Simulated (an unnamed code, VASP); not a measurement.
# Cross-check of SrNiF6 between VASP and the unnamed code, part 2 of 2

Wanted: the spread between two codes on one cell, functional and k mesh. The cell is taken from a series of runs on this material, whose earlier steps may have relaxed, scaled, displaced or heated it; both programs get it as it stands.

VASP 6.6.1 and the unnamed code.

So far: The starting structure; VASP: G0W0 gap, LDA.

In doubt: one-shot GW on d or f shells is unsure, so the values of those runs are not to be relied on.

## (3) the unnamed code: G0W0 gap, LDA

Level of this step: the unnamed code beside VASP: G0W0 on Kohn-Sham DFT, plane waves, LDA (unnamed code).

The unnamed code runs on its default PAW (the set named soft_2) files.

The same cell, functional (in two slightly different forms) and mesh now go to the unnamed code, which takes its cutoff from its data sets.

input.yaml reads:

```yaml
crystal:
  lattice:
    - [3.537, 2.0420879021, 2.2186666667]
    - [-3.537, 2.0420879021, 2.2186666667]
    - [0.0, -4.0841758042, 2.2186666667]
  atoms:
    - { symbol: Sr, position: [0.5, 0.5, 0.5] }
    - { symbol: Ni, position: [0.0, 0.0, 0.0] }
    - { symbol: F, position: [0.276, 0.916, 0.276] }
    - { symbol: F, position: [0.276, 0.276, 0.916] }
    - { symbol: F, position: [0.916, 0.276, 0.276] }
    - { symbol: F, position: [0.724, 0.084, 0.724] }
    - { symbol: F, position: [0.084, 0.724, 0.724] }
    - { symbol: F, position: [0.724, 0.724, 0.084] }
kpoints:
  mp_grid: { grid: [2, 2, 2] }
hamiltonian:
  xc: lda
scf:
  occupations: { method: fixed }
gw:
  n_empty_bands: 63
  ecut_chi: 114.29
  qp_bands: [v2, c2]
  qp_kpoints: [[0.5, 0.5, 0.0], [0.0, 0.0, 0.0]]
  screening: { model: contour_deformation }
```

Run with:

```bash
$ dft run input.yaml --threads 4 --pin off --max-ram 5529MiB --backend cpu --events-out ev --progress --plain --runs-dir out
```

Numbers of over 12 decimals in the logs are rounded to 6 here.

Output:

```text
Engine: dft, aarch64-unknown-linux-gnu
Pseudopotentials: kind: paw
Pseudopotential: Sr, paw, valence charge 10, recommended cutoff 420 eV (normal), Sr.paw
Pseudopotential: Ni, paw, valence charge 18, recommended cutoff 420 eV (normal), Ni.paw
Pseudopotential: F, paw, valence charge 7, recommended cutoff 420 eV (normal), F.paw
Functional definition: SPW92
  exchange = slater_x
  correlation = pw_c
Crystal: 8 atoms, lattice volume = 96.151 Å³
Basis set: ecut = 420 eV, 1891 PW (Γ)
Bands: 43, of which v1, the nominal top of the filled ones, is band 35 counted from 1 (34 counted from 0)
Symmetry: 12 space group operations
Space group: R-3m (ITA 166), of the structure as read, at distance tolerance 4.6e-5 Å
k-points: 4 of 8
Non-local potential: Sr, projectors of the file, l = 0: 3, l = 1: 2, l = 2: 2
Non-local potential: Ni, projectors of the file, l = 0: 3, l = 1: 2, l = 2: 3, l = 3: 1
Non-local potential: F, projectors of the file, l = 0: 2, l = 1: 2, l = 2: 1
PAW form: soft (Blöchl's): semilocal exchange-correlation on the pseudo side does not see the compensation charge
PAW frozen core: Sr, regenerated for the run's functional, and the local potential with it (the file was generated under x = pbe(κ = 0.804, μ = 0.219515), c = pbe(β = 0.066725))
PAW frozen core: Ni, regenerated for the run's functional, and the local potential with it (the file was generated under x = pbe(κ = 0.804, μ = 0.219515), c = pbe(β = 0.066725))
PAW frozen core: F, regenerated for the run's functional, and the local potential with it (the file was generated under x = pbe(κ = 0.804, μ = 0.219515), c = pbe(β = 0.066725))
PAW one-centre angular grid: Sr, 110 points (default); XC on 64 Gauss nodes
PAW one-centre angular grid: Ni, 590 points (default); XC on 64 Gauss nodes
PAW one-centre angular grid: F, 110 points (default); XC on 64 Gauss nodes
Initial density: superposition of atomic densities (neutral atoms: chi_scale 0, normalization atom), corrected by the library's trained network
Initial wavefunctions: pseudopotential atomic-orbital guess
Functional: x = slater, c = lda
SCF iter   1: F=—  HF=-13983.021658 eV  |F-HF|=—  |Δ(HF+E_count)|=         —  Δρ=2.16e-2  dr2=2.82e-1  ethr=1.77e-3  ⟨swp⟩=5.0  Hψ=625  notcnv=0  defer=26
preconditioner: auto → Resta (q_TF=auto, 2.588 Å⁻¹)  ε∞=4.9  [insulator: Δε(μ)=1.096 eV  Ē_g=14.869 eV  n_scr=24 (ndim 8)  ℏωp=29.3 eV  f_vac=0.085  ε∞_Penn≈4.9]
SCF iter   2: F=—  HF=-13982.930612 eV  |F-HF|=—  |Δ(HF+E_count)|=   9.10e-2  Δρ=6.57e-3  dr2=2.56e-2  ethr=4.03e-4  ⟨swp⟩=2.2  Hψ=296  notcnv=0  defer=24
SCF iter   3: F=—  HF=-13982.931319 eV  |F-HF|=—  |Δ(HF+E_count)|=   7.07e-4  Δρ=7.44e-3  dr2=3.56e-2  ethr=3.66e-5  ⟨swp⟩=2.8  Hψ=315  notcnv=0  defer=24
SCF iter   4: F=—  HF=-13982.927183 eV  |F-HF|=—  |Δ(HF+E_count)|=   4.14e-3  Δρ=3.59e-3  dr2=8.42e-3  ethr=3.66e-5  ⟨swp⟩=2.2  Hψ=312  notcnv=0  defer=23
SCF iter   5: F=—  HF=-13982.926150 eV  |F-HF|=—  |Δ(HF+E_count)|=   1.03e-3  Δρ=6.67e-4  dr2=3.23e-4  ethr=1.20e-5  ⟨swp⟩=2.0  Hψ=212  notcnv=0  defer=21
SCF iter   6: F=—  HF=-13982.926134 eV  |F-HF|=—  |Δ(HF+E_count)|=   1.58e-5  Δρ=1.30e-4  dr2=1.15e-5  ethr=4.61e-7  ⟨swp⟩=1.0  Hψ=167  notcnv=0  defer=15
SCF iter   7: F=—  HF=-13982.926134 eV  |F-HF|=—  |Δ(HF+E_count)|=   3.34e-7  Δρ=3.72e-5  dr2=9.86e-7  ethr=1.64e-8  ⟨swp⟩=2.5  Hψ=264  notcnv=0  defer=10
SCF iter   8: F=—  HF=-13982.926134 eV  |F-HF|=—  |Δ(HF+E_count)|=   1.42e-7  Δρ=2.47e-5  dr2=4.38e-7  ethr=1.41e-9  ⟨swp⟩=1.0  Hψ=167  notcnv=0  defer=10
SCF iter   9: F=-13982.926134 eV  HF=-13982.926134 eV  |F-HF|=2.57e-9  |Δ(HF+E_count)|=   2.00e-8  Δρ=2.73e-6  dr2=6.08e-9  ethr=1.43e-10  ⟨swp⟩=10.5  Hψ=718  notcnv=0
SCF 1 converged in 9 iterations: F = -13982.926134 eV  dr2 = 6.08e-9
  greatest PAW one-centre occupation: 1.000 electrons in one spin orbital (limit 2), on the Ni atom at site 1 (counted from 0), in its partial waves of l = 0
NSCF: frozen V_eff on 4 k-points
G₀W₀ screening: q 1/4
[... further progress lines ...]
NSCF: frozen V_eff on 1 k-points
NSCF: frozen V_eff on 1 k-points
SCF converged after 9 iterations
Free energy (F): -13982.926134 eV
Harris-Foulkes:  -13982.926134 eV  (|F-HF|=2.57e-9)
Internal energy: -13982.926134 eV  (E = F + TS)
E sigma→0 (E₀):  -13982.926134 eV
Fermi energy:    3.854430 eV
--- Per-component energies (eV) ---
  E_band       = -821.482674
  E_kinetic    = 1743.041956
  E_local      = -9473.790830  (includes V_loc(G=0)·N_el)
  E_nonlocal   = 1285.060179
  E_hartree    = 3719.186004
  E_xc         = -720.834253
  E_vxc        = -872.771234  (∫ρ·V_xc dr)
  E_paw        = -5268.615797  (= ΣΔE_a)
  E_vpaw       = -941.403437  (= ΣTr[D̂ρ^β])
  E_aug_tail   = 0.013064  (compensation charges beyond the density's cutoff)
  E_ewald      = -5268.394223
  E_core_change = 1.407766  (= ΣΔE_core)
  E_smearing   = -0.000000  (= −TS)
  E_closure    = 0.000000  (closes the sum)
  Σ components = -13982.926134   (vs F -13982.926134, Δ=0.00e0)
--- Band table (eV) ---
  k-point 0: bands = [... 31 lower, 3.2501, 3.2501, 3.3552, 3.5203, 4.9381, 4.9381, 11.3364, 13.7575, ... 4 higher]
  k-point 1: bands = [... 31 lower, 2.9363, 3.3726, 3.4198, 3.6469, 5.1954, 5.3837, 12.8858, 13.2163, ... 4 higher]
  k-point 2: bands = [... 31 lower, 2.7924, 3.0333, 3.2606, 3.8544, 4.9446, 5.3943, 12.7008, 12.9752, ... 4 higher]
  k-point 3: bands = [... 31 lower, 3.0984, 3.1766, 3.6389, 3.6389, 4.9712, 4.9712, 12.8356, 12.8356, ... 4 higher]
--- G₀W₀: contour deformation, 7 samples at zero and on the imaginary axis and 1 off it, 8 q-points, 63 empty bands' worth ---
  eigenvalues of the whole cell's RPA ε∞ on this k-mesh (on a slab, of 1 + 4πα/V) = 3.4103, 3.4103, 3.7198; static W/v taken at q = 0 is 0.285307
  bands read: the sum over 98 bands ends inside a degenerate multiplet in 1 slot, whose members it reads at an even weight; the widest, k=0: bands 98 to 99 (counted from 1) at 1/2 each
  `?` marks the rows in doubt; gw_qp.tsv's column doubts and the gw_qp event give each row's grounds
    ik  band        ε_KS         Σx   Σc(E_QP)       V_xc       Z   E_QP_lin       E_QP  E_QP is
     0    34      3.3552   -41.8783     8.8620   -32.6801  0.6097     3.0085     3.0191  root
     0    35      3.5203   -33.4282     7.5423   -25.2052  0.6575     2.8078     2.8397  root
     0    36      4.9381   -27.1428    -4.0745   -32.9359  0.6377     6.9496     6.6567  root ?
     0    37      4.9381   -27.1428    -4.0745   -32.9359  0.6377     6.9496     6.6567  root ?
     2    34      3.2606   -41.6807     8.7595   -32.6372  0.5943     2.9666     2.9766  root ?
     2    35      3.8544   -39.8726     8.4871   -30.9006  0.6387     3.3534     3.3695  root
     2    36      4.9446   -27.2177    -4.0546   -32.9742  0.6375     6.9480     6.6466  root ?
     2    37      5.3943   -27.3332    -3.1889   -33.0551  0.5970     7.2462     7.9273  root ?
```

Wall time 4.7 s (4 threads of Arm Neoverse N1, shared host); peak memory 0.41 GiB.

Reading the cycles: dr2 is the Hartree energy of the density residual (eV), the measure of convergence; HF is the Harris–Foulkes estimate of the energy, which meets the free energy F at convergence.

## (4) Side by side

Known differences besides the potentials themselves: the two LDA forms differ slightly; fixed occupations in the unnamed code, narrow Gaussian smearing in VASP; the cutoff is 420 eV in the unnamed code and 520 eV in VASP; VASP's log shows a relativistic correction to its local exchange, the unnamed code's none; the unnamed code integrates over frequency by contour deformation, VASP on a grid of NOMEGA points; the unnamed code's G0W0 levels solve the quasiparticle equation, VASP's are linearised. Total energies have different zeros and are not compared.

The two programs side by side:

```tsv
quantity	unnamed code	VASP	difference
G0W0 gap on the mesh (eV)	3.28	4.55	-1.27
Kohn-Sham gap under it (eV)	1.08	1.07	+0.01
```

VASP's log warns that its frequency grid doesn't suit quasiparticle energies on this mesh.

## (5) Results

```json
{
  "difference in G0W0 gap on the mesh (G0W0 gap, LDA)": "-1.3 eV"
}
```

**Reading.** The difference in G0W0 gap on the mesh is -1.3 eV (G0W0 gap, LDA). Part of the difference in the G0W0 gap can come from VASP's linearised levels. Such differences can come from data sets, numerical settings and the points named under the comparisons, not from the functional's error against experiment.

## Rerun on a finer frequency grid

The main run discussed here is shown in an earlier part, not in this one.

The log of VASP's G0W0 run flags a fault:

```text
 -----------------------------------------------------------------------------
|                                                                             |
|           W    W    AA    RRRRR   N    N  II  N    N   GGGG   !!!           |
|           W    W   A  A   R    R  NN   N  II  NN   N  G    G  !!!           |
|           W    W  A    A  R    R  N N  N  II  N N  N  G       !!!           |
|           W WW W  AAAAAA  RRRRR   N  N N  II  N  N N  G  GGG   !            |
|           WW  WW  A    A  R   R   N   NN  II  N   NN  G    G                |
|           W    W  A    A  R    R  N    N  II  N    N   GGGG   !!!           |
|                                                                             |
|     Automatic setting of frequency mesh for GW failed. Frequency mesh       |
|     properly not suitable for determining QP energies. Consider             |
|     increasing number of kpoints.                                           |
|                                                                             |
 -----------------------------------------------------------------------------
```

With NOMEGA = 64 and the range left to VASP, the grid reaches 288 eV, and near 10 eV its points lie 1.04 eV apart. Its first step, 1.12 eV, is too large beside a starting gap of 1.07 eV. The warning suggests more k points, but the grid itself can be refined on the same mesh. A coarse grid also brings a wide broadening, because the default CSHIFT goes as OMEGAMAX/NOMEGA, and that shifts the quasiparticle levels.

The cure is more frequencies, with the end of the grid's dense part (OMEGAMAX) set by hand. CSHIFT is fixed as well, or the broadening would change with every grid. After a fresh ground state and empty bands, the GW step runs with these changes:

```diff
-NOMEGA = 64
+NOMEGA = 3072
+MAXMEM = 1400
+OMEGAMAX = 30
+CSHIFT = 0.2
```

MAXMEM only caps each rank's memory. Started by `mpirun -np 14 vasp_std`, it gives these band edges in OUTCAR:

```text
 k-point   3 :       0.5000    0.5000    0.0000
  band No.  KS-energies  QP-energies   sigma(KS)   V_xc(KS)     V^pw_x(r,r')   Z            occupation Imag(sigma)
    ...
     35       0.2068      -0.3429     -27.9728     -27.1043     -36.0586       0.6329       2.0000       0.1129
    ...
 k-point   1 :       0.0000    0.0000    0.0000
  band No.  KS-energies  QP-energies   sigma(KS)   V_xc(KS)     V^pw_x(r,r')   Z            occupation Imag(sigma)
    ...
     36       1.2789       3.2819     -24.8944     -28.0639     -22.2723       0.6320       0.0000      -0.0699
```

The series that tests it:

| run | NOMEGA | OMEGAMAX (eV) | CSHIFT (eV) | spacing near 10 eV (eV) | grid warning | gap (eV) |
| --- | --- | --- | --- | --- | --- | --- |
| first run | 64 | default | default | 1.04 | yes | 4.547 |
| the same again | 64 | default | default | 1.04 | yes | 4.548 |
| test | 768 | 30 | 0.4 | 0.08 | no | 3.716 |
| test | 768 | 30 | 0.2 | 0.08 | no | 3.653 |
| test | 1536 | 30 | 0.2 | 0.04 | no | 3.601 |
| rerun | 3072 | 30 | 0.2 | 0.02 | no | 3.625 |
| test | 3072 | 30 | 0.1 | 0.02 | no | 3.618 |

Doubling the grid from 1536 to 3072 points moves the gap by 24 meV, and the warning is gone. Halving the broadening from 0.4 to 0.2 eV moves it by 63 meV, and halving it again by 7 meV. So the frequency integration is still uncertain by about 0.05 eV. The first run was on 1 × NVIDIA H100 80GB HBM3 (shared with other runs) with 1 MPI rank × 3 threads of AMD EPYC 7R13 (Zen 3), shared host. The new runs used another build of VASP 6.6.1, on 14 MPI ranks of AMD EPYC (Zen 3) in a virtual machine, shared host.

The quasiparticle gap on this mesh is 3.62 eV, not 4.55 eV: the first grid put it 0.92 eV (25 %) too high. The GW correction to the starting gap is +2.55 eV in place of +3.48 eV. Any other number that rests on VASP's first quasiparticle levels is still that of the coarse grid. Convergence in the bands, the response cutoff and the k mesh is a separate matter, which this test doesn't settle.

Beside the unnamed code, whose run is unchanged:

| quantity (eV) | unnamed code | VASP, first | VASP, rerun | difference, first | difference, rerun |
| --- | --- | --- | --- | --- | --- |
| G0W0 gap | 3.28 | 4.55 | 3.62 | -1.27 | -0.35 |

The two programs' G0W0 gaps were 1.27 eV apart, and now are 0.35 eV apart. Most of the first difference came from VASP's frequency grid.

[Lines on the potential files, build, host, timing and source positions are cut from VASP's logs without a mark.]

[Logs are printed without paths, hosts, clocks, repeated set-up lines and the standing remarks that a program may print on its own settings, such as how far it seeks lower states.]

[Hosts, paths, dates, database ids (printed as entryN), source tags and the programs' standing remarks are cut or masked in the printed files.]
